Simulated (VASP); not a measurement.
# Native point defects of Te2Mo, part 2 of 15

Which native defect is cheapest in Te2Mo, and how does that change with the growth condition? The start is a cell from a database of measured crystal structures.

VASP 6.6.1, plane waves and PAW; the level of theory is named at each step.

So far. Step 2 (The host at zero pressure): The run ended after 14 ionic steps, 0.054 eV below its first step, once forces and stress met EDIFFG = -0.02. The relaxed cell has a = 3.470, c = 13.709 Å (conventional setting).

**3. Screening in the host**

Level of this step: LDA, no spin polarisation; plane waves and PAW (Te, Mo) (VASP).

Charged cells interact with their images through the host's screening, so the correction needs its dielectric constant.

File INCAR:

```
SYSTEM = Te2Mo
PREC = Accurate
ENCUT = 300
EDIFF = 1E-08
NELM = 120
ISMEAR = 0
SIGMA = 0.05
LREAL = .FALSE.
ALGO = Normal
GGA = CA
NBANDS = 24
LASPH = .TRUE.
LWAVE = .FALSE.
LCHARG = .FALSE.
KPAR = 8
LEPSILON = .TRUE.
IBRION = 8
NSW = 1
```

File POSCAR:

```
Te2Mo
1.0
    3.4702366549      0.0000000000      0.0000000000
   -1.7351183274      3.0053131003      0.0000000000
    0.0000000000      0.0000000000     13.7093805325
Te Mo
4 2
Direct
    0.6666666667      0.3333333333      0.3810253350
    0.3333333333      0.6666666667      0.8810253350
    0.6666666667      0.3333333333      0.1189746650
    0.3333333333      0.6666666667      0.6189746650
    0.6666666667      0.3333333333      0.7500000000
    0.3333333333      0.6666666667      0.2500000000
```

File KPOINTS:

```
Automatic mesh
0
Gamma
7 7 2
0 0 0
```

Potentials, in the order of the species: Te and Mo (LDA family, release 64).

Launch:

```console
$ mpirun -np 8 vasp_std
```

Log:

```text
[banner, memory and clock lines left out]
running    8 mpi-ranks, on    1 nodes
 distrk:  each k-point on    1 cores,    8 groups
 distr:  one band on    1 cores,    1 groups

 POSCAR found type information on POSCAR TeMo
 POSCAR found :  2 types and       6 ions
 [... a notice as in an earlier step ...]

 LDA part: xc-table for (Slater(with rela. corr.)+CA(PZ))
 , standard interpolation
 POSCAR, INCAR and KPOINTS ok, starting setup
 FFT: planning ... GRIDC
 FFT: planning ... GRID_SOFT
 FFT: planning ... GRID
 WAVECAR not read
 entering main loop
       N       E                     dE             d eps       ncg     rms          rms(c)
DAV:   1     0.118762330627E+03    0.11876E+03   -0.10446E+04   768   0.807E+02
DAV:   2    -0.335029272022E+02   -0.15227E+03   -0.14564E+03  1032   0.173E+02
DAV:   3    -0.425780213735E+02   -0.90751E+01   -0.89935E+01   976   0.451E+01
DAV:   4    -0.427855636990E+02   -0.20754E+00   -0.20729E+00  1072   0.753E+00
DAV:   5    -0.427896095167E+02   -0.40458E-02   -0.40416E-02  1016   0.950E-01    0.246E+01
DAV:   6    -0.418430503232E+02    0.94656E+00   -0.49731E+00   960   0.977E+00    0.998E+00
DAV:   7    -0.418525892833E+02   -0.95390E-02   -0.60533E+00   888   0.109E+01    0.685E+00
DAV:   8    -0.414106980155E+02    0.44189E+00   -0.13565E+00   912   0.546E+00    0.280E+00
DAV:   9    -0.414019760046E+02    0.87220E-02   -0.24228E-01  1024   0.225E+00    0.101E+00
DAV:  10    -0.413990662884E+02    0.29097E-02   -0.22287E-02  1032   0.730E-01    0.416E-01
DAV:  11    -0.413990423261E+02    0.23962E-04   -0.39495E-03  1008   0.300E-01    0.184E-01
DAV:  12    -0.413988579841E+02    0.18434E-03   -0.12487E-03   992   0.166E-01    0.425E-02
DAV:  13    -0.413988508673E+02    0.71168E-05   -0.55553E-05  1040   0.418E-02    0.527E-02
DAV:  14    -0.413988501931E+02    0.67417E-06   -0.17677E-06  1080   0.683E-03    0.487E-02
DAV:  15    -0.413988461640E+02    0.40291E-05   -0.11460E-05   984   0.155E-02    0.182E-02
DAV:  16    -0.413988457866E+02    0.37737E-06   -0.22073E-06   960   0.663E-03    0.996E-03
DAV:  17    -0.413988457926E+02   -0.59752E-08   -0.23458E-07   968   0.212E-03    0.883E-03
DAV:  18    -0.413988457751E+02    0.17513E-07   -0.44202E-08   808   0.106E-03    0.443E-03
DAV:  19    -0.413988457766E+02   -0.15466E-08   -0.23653E-08   568   0.827E-04
   1 F= -.41398846E+02 E0= -.41398846E+02  d E =-.824721E-12
 Linear response reoptimize wavefunctions to high precision
DAV:   1    -0.413988457578E+02    0.18844E-07   -0.26805E-08   872   0.604E-04
DAV:   2    -0.413988457579E+02   -0.14006E-09   -0.12252E-09   528   0.193E-04
DAV:   3    -0.413988457580E+02   -0.21146E-10   -0.10035E-10   504   0.619E-05
 Linear response G [H, r] |phi>, progress :
  Direction:   1
       N       E                     dE             d eps       ncg     rms
RMM:   1    -0.229416702518E+03   -0.22942E+03   -0.60519E+01  2002   0.844E+01
RMM:   2    -0.175256447281E+03    0.54160E+02   -0.31505E+01  1296   0.246E+01
RMM:   3    -0.175817191132E+03   -0.56074E+00   -0.19500E+00  1357   0.435E+00
RMM:   4    -0.175849571127E+03   -0.32380E-01   -0.56158E-02  1347   0.837E-01
RMM:   5    -0.175851263862E+03   -0.16927E-02   -0.52445E-03  1396   0.206E-01
RMM:   6    -0.175851410185E+03   -0.14632E-03   -0.29730E-04  1386   0.497E-02
RMM:   7    -0.175851421946E+03   -0.11761E-04    0.35448E-05  1435   0.140E-02
RMM:   8    -0.175851424358E+03   -0.24124E-05   -0.32063E-04  1450   0.430E-03
RMM:   9    -0.175851423911E+03    0.44759E-06   -0.11504E-04  1520   0.185E-03
RMM:  10    -0.175851424613E+03   -0.70206E-06   -0.22194E-04  1288   0.917E-04
RMM:  11    -0.175851423257E+03    0.13561E-05   -0.11447E-04  1084   0.740E-04
RMM:  12    -0.175851424380E+03   -0.11233E-05   -0.10301E-04   856   0.697E-04
RMM:  13    -0.175851423904E+03    0.47611E-06   -0.14422E-04   805   0.693E-04
RMM:  14    -0.175851423632E+03    0.27227E-06   -0.10840E-04   786   0.692E-04
 Linear response G [H, r] |phi>, progress :
  Direction:   2
       N       E                     dE             d eps       ncg     rms
RMM:   1    -0.246644802594E+03   -0.24664E+03   -0.38515E+02  1993   0.822E+01
RMM:   2    -0.190705003358E+03    0.55940E+02   -0.32954E+01  1294   0.231E+01
RMM:   3    -0.191495278989E+03   -0.79028E+00   -0.23870E+00  1344   0.421E+00
RMM:   4    -0.191542686252E+03   -0.47407E-01   -0.10046E-01  1343   0.816E-01
RMM:   5    -0.191544884622E+03   -0.21984E-02   -0.84907E-03  1374   0.202E-01
RMM:   6    -0.191545088090E+03   -0.20347E-03   -0.60583E-04  1385   0.517E-02
RMM:   7    -0.191545105830E+03   -0.17740E-04   -0.25374E-04  1432   0.142E-02
RMM:   8    -0.191545106599E+03   -0.76893E-06    0.12111E-03  1446   0.434E-03
RMM:   9    -0.191545107616E+03   -0.10169E-05   -0.74889E-04  1516   0.190E-03
RMM:  10    -0.191545107271E+03    0.34465E-06    0.35381E-04  1282   0.106E-03
RMM:  11    -0.191545109318E+03   -0.20466E-05   -0.14430E-05  1090   0.905E-04
RMM:  12    -0.191545110722E+03   -0.14038E-05    0.67664E-05   896   0.865E-04
RMM:  13    -0.191545108730E+03    0.19912E-05   -0.61224E-05   846   0.863E-04
RMM:  14    -0.191545108466E+03    0.26425E-06    0.50175E-05   817   0.862E-04
 Linear response G [H, r] |phi>, progress :
  Direction:   3
       N       E                     dE             d eps       ncg     rms
RMM:   1    -0.244400016548E+03   -0.24440E+03   -0.15015E+02  1904   0.865E+01
RMM:   2    -0.185641685948E+03    0.58758E+02   -0.35413E+01  1241   0.229E+01
RMM:   3    -0.186164950861E+03   -0.52326E+00   -0.18362E+00  1269   0.418E+00
RMM:   4    -0.186194363171E+03   -0.29412E-01   -0.79252E-02  1326   0.729E-01
RMM:   5    -0.186195551659E+03   -0.11885E-02   -0.65462E-03  1344   0.181E-01
RMM:   6    -0.186195674621E+03   -0.12296E-03   -0.48303E-04  1376   0.429E-02
RMM:   7    -0.186195682249E+03   -0.76279E-05    0.49745E-04  1418   0.121E-02
RMM:   8    -0.186195681319E+03    0.92994E-06    0.20422E-03  1422   0.394E-03
RMM:   9    -0.186195682366E+03   -0.10466E-05   -0.16250E-04  1435   0.183E-03
RMM:  10    -0.186195682982E+03   -0.61629E-06   -0.10569E-04  1182   0.116E-03
RMM:  11    -0.186195684195E+03   -0.12133E-05   -0.17872E-05   981   0.103E-03
RMM:  12    -0.186195683378E+03    0.81678E-06   -0.58309E-05   861   0.999E-04
RMM:  13    -0.186195684625E+03   -0.12463E-05   -0.47421E-06   803   0.993E-04
RMM:  14    -0.186195683614E+03    0.10102E-05   -0.45770E-05   772   0.996E-04
 Linear response to external field (no local field effect), progress :
  Direction:   1
       N       E                     dE             d eps       ncg     rms          rms(c)
RMM:   1    -0.735643950259E+01   -0.73564E+01   -0.47744E+01  1529   0.935E+00
[...]
RMM:  14    -0.786170399134E+01   -0.16999E-05   -0.40427E-06  1460   0.155E-04    0.109E-05
RMM:  15    -0.786170412987E+01   -0.13853E-06   -0.51879E-06  1257   0.151E-04    0.982E-06
 change of polarisation eV/A/(eV/A) component  2 :    -0.328    15.116    -0.000
 dielectric tensor                  component  2 :    -0.415    20.130    -0.000
 Linear response to external field, progress :
  Direction:   3
       N       E                     dE             d eps       ncg     rms          rms(c)
RMM:   1    -0.558650228500E+01   -0.55865E+01   -0.31257E+01  1485   0.882E+00
RMM:   2    -0.585274731571E+01   -0.26625E+00   -0.25473E-01  1227   0.177E+00    0.876E+00
RMM:   3    -0.464933824457E+01    0.12034E+01   -0.32431E+00  1232   0.512E+00    0.575E+00
RMM:   4    -0.470622724796E+01   -0.56889E-01   -0.44825E-01  1312   0.175E+00    0.253E+00
RMM:   5    -0.474752911556E+01   -0.41302E-01   -0.66383E-02  1247   0.877E-01    0.146E-01
RMM:   6    -0.475095736894E+01   -0.34283E-02   -0.70545E-03  1298   0.258E-01    0.784E-02
RMM:   7    -0.475545855627E+01   -0.45012E-02   -0.50002E-04  1371   0.686E-02    0.588E-02
RMM:   8    -0.475514295234E+01    0.31560E-03   -0.61297E-05  1376   0.182E-02    0.854E-03
RMM:   9    -0.475576388725E+01   -0.62093E-03    0.10779E-05  1363   0.955E-03    0.625E-03
RMM:  10    -0.475571776875E+01    0.46119E-04    0.11176E-05  1387   0.316E-03    0.170E-03
RMM:  11    -0.475569348120E+01    0.24288E-04   -0.16668E-05  1434   0.102E-03    0.124E-03
RMM:  12    -0.475569133802E+01    0.21432E-05    0.31619E-06  1385   0.671E-04    0.337E-04
RMM:  13    -0.475569463039E+01   -0.32924E-05    0.51866E-06  1411   0.307E-04    0.864E-05
RMM:  14    -0.475569274355E+01    0.18868E-05   -0.35065E-06  1001   0.181E-04    0.681E-05
RMM:  15    -0.475569277106E+01   -0.27509E-07   -0.30518E-07   724   0.161E-04    0.185E-05
RMM:  16    -0.475569282590E+01   -0.54848E-07   -0.35346E-06   682   0.162E-04    0.118E-05
RMM:  17    -0.475569275389E+01    0.72013E-07   -0.18487E-06   601   0.161E-04    0.587E-06
 change of polarisation eV/A/(eV/A) component  3 :    -0.000    -0.000     9.215
 dielectric tensor                  component  3 :    -0.000    -0.000    12.662
 Linear response DOF=           4
 Linear response progress:
  Degree of freedom:   1/  4
       N       E                     dE             d eps       ncg     rms          rms(c)
RMM:   1    -0.380924906450E-01   -0.38092E-01    0.18286E-02  5485   0.862E-01
RMM:   2    -0.374562644821E-01    0.63623E-03   -0.14031E-03  3913   0.183E-01    0.686E-02
RMM:   3    -0.374384670967E-01    0.17797E-04   -0.79716E-05  4229   0.345E-02    0.414E-02
RMM:   4    -0.374268818205E-01    0.11585E-04   -0.23294E-05  4219   0.160E-02    0.888E-03
RMM:   5    -0.374216746705E-01    0.52071E-05   -0.34744E-06  4539   0.377E-03    0.245E-03
RMM:   6    -0.374125791331E-01    0.90955E-05    0.51491E-07  4262   0.210E-03    0.251E-04
RMM:   7    -0.374132421360E-01   -0.66300E-06   -0.26480E-07  4537   0.432E-04    0.172E-04
RMM:   8    -0.374133310547E-01   -0.88919E-07    0.92939E-09  4428   0.144E-04    0.962E-05
RMM:   9    -0.374132894882E-01    0.41566E-07    0.10990E-07  4535   0.704E-05    0.167E-05
RMM:  10    -0.374132400311E-01    0.49457E-07    0.54156E-08  4659   0.296E-05    0.848E-06
RMM:  11    -0.374132255715E-01    0.14460E-07    0.11611E-08  4706   0.161E-05    0.549E-06
RMM:  12    -0.374132274636E-01   -0.18920E-08    0.38470E-09  4460   0.117E-05    0.149E-06
 first order change of Fermi-energy   0.92115E-01
 force on displaced ion       1 direction 1 :  -7.128  -0.001   0.002
 Born effective charge ion    1 direction 1 :   1.653   0.001   0.000
 Linear response progress:
  Degree of freedom:   2/  4
       N       E                     dE             d eps       ncg     rms          rms(c)
RMM:   1    -0.842790209287E-01   -0.84279E-01    0.46626E-02  1866   0.994E-01
RMM:   2    -0.815551353196E-01    0.27239E-02   -0.30059E-03  1297   0.245E-01    0.201E-01
RMM:   3    -0.813417972391E-01    0.21334E-03   -0.10291E-03  1241   0.122E-01    0.189E-01
RMM:   4    -0.812746798935E-01    0.67117E-04   -0.29469E-04  1266   0.523E-02    0.113E-01
RMM:   5    -0.812508242969E-01    0.23856E-04   -0.17227E-04  1272   0.361E-02    0.187E-02
RMM:   6    -0.812409229311E-01    0.99014E-05   -0.15551E-05  1334   0.123E-02    0.101E-02
RMM:   7    -0.812434532829E-01   -0.25304E-05   -0.33729E-06  1323   0.602E-03    0.586E-03
RMM:   8    -0.812453015826E-01   -0.18483E-05   -0.46377E-06  1327   0.396E-03    0.114E-03
RMM:   9    -0.812444709366E-01    0.83065E-06   -0.80297E-07  1390   0.983E-04    0.452E-04
RMM:  10    -0.812441382313E-01    0.33271E-06    0.24981E-07  1409   0.332E-04    0.211E-04
RMM:  11    -0.812440366719E-01    0.10156E-06   -0.50595E-07  1419   0.130E-04    0.565E-05
RMM:  12    -0.812440539711E-01   -0.17299E-07   -0.88842E-07  1476   0.438E-05    0.179E-05
RMM:  13    -0.812440337779E-01    0.20193E-07   -0.21734E-07  1495   0.187E-05    0.130E-05
RMM:  14    -0.812440351214E-01   -0.13435E-08   -0.97769E-08  1427   0.120E-05    0.603E-06
 first order change of Fermi-energy  -0.14540E+00
 force on displaced ion       1 direction 3 :  -0.000   0.000 -13.134
 Born effective charge ion    1 direction 3 :  -0.000  -0.000   0.955
 Linear response progress:
  Degree of freedom:   3/  4
       N       E                     dE             d eps       ncg     rms          rms(c)
RMM:   1    -0.129756920097E+00   -0.12976E+00   -0.82413E-02  3776   0.141E+00
RMM:   2    -0.127308511726E+00    0.24484E-02   -0.26631E-03  3757   0.198E-01    0.126E-01
RMM:   3    -0.127030726179E+00    0.27779E-03   -0.26119E-04  3909   0.661E-02    0.741E-02
RMM:   4    -0.126985810766E+00    0.44915E-04   -0.22735E-04  3828   0.706E-02    0.739E-03
RMM:   5    -0.127002601651E+00   -0.16791E-04   -0.71694E-06  4273   0.838E-03    0.340E-03
RMM:   6    -0.127009212670E+00   -0.66110E-05   -0.37152E-07  4114   0.292E-03    0.795E-04
RMM:   7    -0.127008415145E+00    0.79752E-06    0.93793E-07  4340   0.720E-04    0.561E-04
RMM:   8    -0.127007481595E+00    0.93355E-06    0.16390E-07  4191   0.338E-04    0.231E-04
RMM:   9    -0.127007073440E+00    0.40816E-06    0.28882E-07  4530   0.119E-04    0.536E-05
RMM:  10    -0.127007078251E+00   -0.48112E-08    0.15177E-08  4437   0.414E-05    0.355E-05
 first order change of Fermi-energy  -0.15004E+00
 force on displaced ion       5 direction 1 : -14.799   0.005   0.000
 Born effective charge ion    5 direction 1 :  -3.326   0.000   0.000
 Linear response progress:
  Degree of freedom:   4/  4
       N       E                     dE             d eps       ncg     rms          rms(c)
RMM:   1    -0.161165318743E+00   -0.16117E+00   -0.11690E-01  1354   0.154E+00
RMM:   2    -0.151861560036E+00    0.93038E-02   -0.48071E-03  1229   0.303E-01    0.149E-01
RMM:   3    -0.151452155703E+00    0.40940E-03   -0.88126E-04  1304   0.106E-01    0.863E-02
RMM:   4    -0.151425302217E+00    0.26853E-04   -0.14554E-04  1244   0.484E-02    0.477E-02
RMM:   5    -0.151515858433E+00   -0.90556E-04   -0.89337E-05  1242   0.378E-02    0.836E-03
RMM:   6    -0.151536494048E+00   -0.20636E-04   -0.11364E-05  1364   0.544E-03    0.319E-03
RMM:   7    -0.151541507417E+00   -0.50134E-05   -0.94447E-07  1308   0.241E-03    0.943E-04
RMM:   8    -0.151540614739E+00    0.89268E-06    0.98723E-07  1364   0.728E-04    0.671E-04
RMM:   9    -0.151540500177E+00    0.11456E-06    0.12437E-06  1346   0.344E-04    0.392E-04
RMM:  10    -0.151540875113E+00   -0.37494E-06   -0.17422E-07  1371   0.184E-04    0.372E-05
RMM:  11    -0.151540914770E+00   -0.39657E-07   -0.92337E-07  1467   0.562E-05    0.176E-05
RMM:  12    -0.151540927100E+00   -0.12330E-07   -0.35092E-08  1461   0.236E-05    0.135E-05
RMM:  13    -0.151540920174E+00    0.69265E-08   -0.48329E-08  1458   0.169E-05    0.463E-06
 first order change of Fermi-energy   0.17820E+00
 force on displaced ion       5 direction 3 :   0.000  -0.000 -22.138
 Born effective charge ion    5 direction 3 :   0.000   0.000  -1.949
 Born effective charges drift removed
 Linear response finished
```

It took 2.5 min on 8 MPI ranks of Intel Xeon Platinum 8375C at 2.90GHz (Ice Lake), shared host; peak memory 2.8 GiB; 18 min of CPU time.

**Rerun: too coarse a k mesh for the dielectric tensor**

The dielectric tensor of the dielectric run in step 3 comes from a 7×7×2 mesh. It converges far more slowly with the k mesh than the energy does, because the transitions with the least energy weigh most and often lie in a small part of the zone. VASP doesn't warn of that, so only denser meshes can show it.

The rerun has a denser mesh (without the modes, to save time). Changes to INCAR:

```diff
-IBRION = 8
-NSW = 1
```

KPOINTS:

```
Automatic mesh
0
Gamma
14 14 4
0 0 0
```

The runs of the test:

| run | k mesh | ε∞ xx | ε∞ zz | wall time |
| --- | --- | --- | --- | --- |
| first run | 7×7×2 | 20.130 | 12.662 | 2.5 min |
| the same again | 7×7×2 | 20.130 | 12.662 | 1.9 min |
| test | 11×11×3 | 20.096 | 12.337 | 84 s |
| rerun | 14×14×4 | 20.101 | 12.305 | 2.9 min |

The last step of the series changes these results by at most 0.032 in ε∞, which is about how well the rerun is converged in this setting. The first run was on 8 MPI ranks of Intel Xeon Platinum 8375C at 2.90GHz (Ice Lake), shared host. The new runs used another build of VASP 6.6.1, on 16 MPI ranks of AMD EPYC (Zen 3) in a virtual machine, shared host.

ε∞ zz goes from 12.662 to 12.305 (-2.8 %). The new values replace the first ones. The other numbers above are still those of the first settings.

(Continued in part 3 of 15.)

[Lines on the potential files, build, host, timing and source positions are cut from VASP's logs without a mark.]

[Logs are printed without paths, hosts, clocks, repeated set-up lines and the standing remarks that a program may print on its own settings, such as how far it seeks lower states.]

[Hosts, paths, dates, database ids (printed as entryN), source tags and the programs' standing remarks are cut or masked in the printed files.]

[In band tables of VASP the shares of atoms and orbitals are scaled to a sum of 1 inside the atoms' spheres.]

[Runs that stopped without an error message from VASP are left out.]
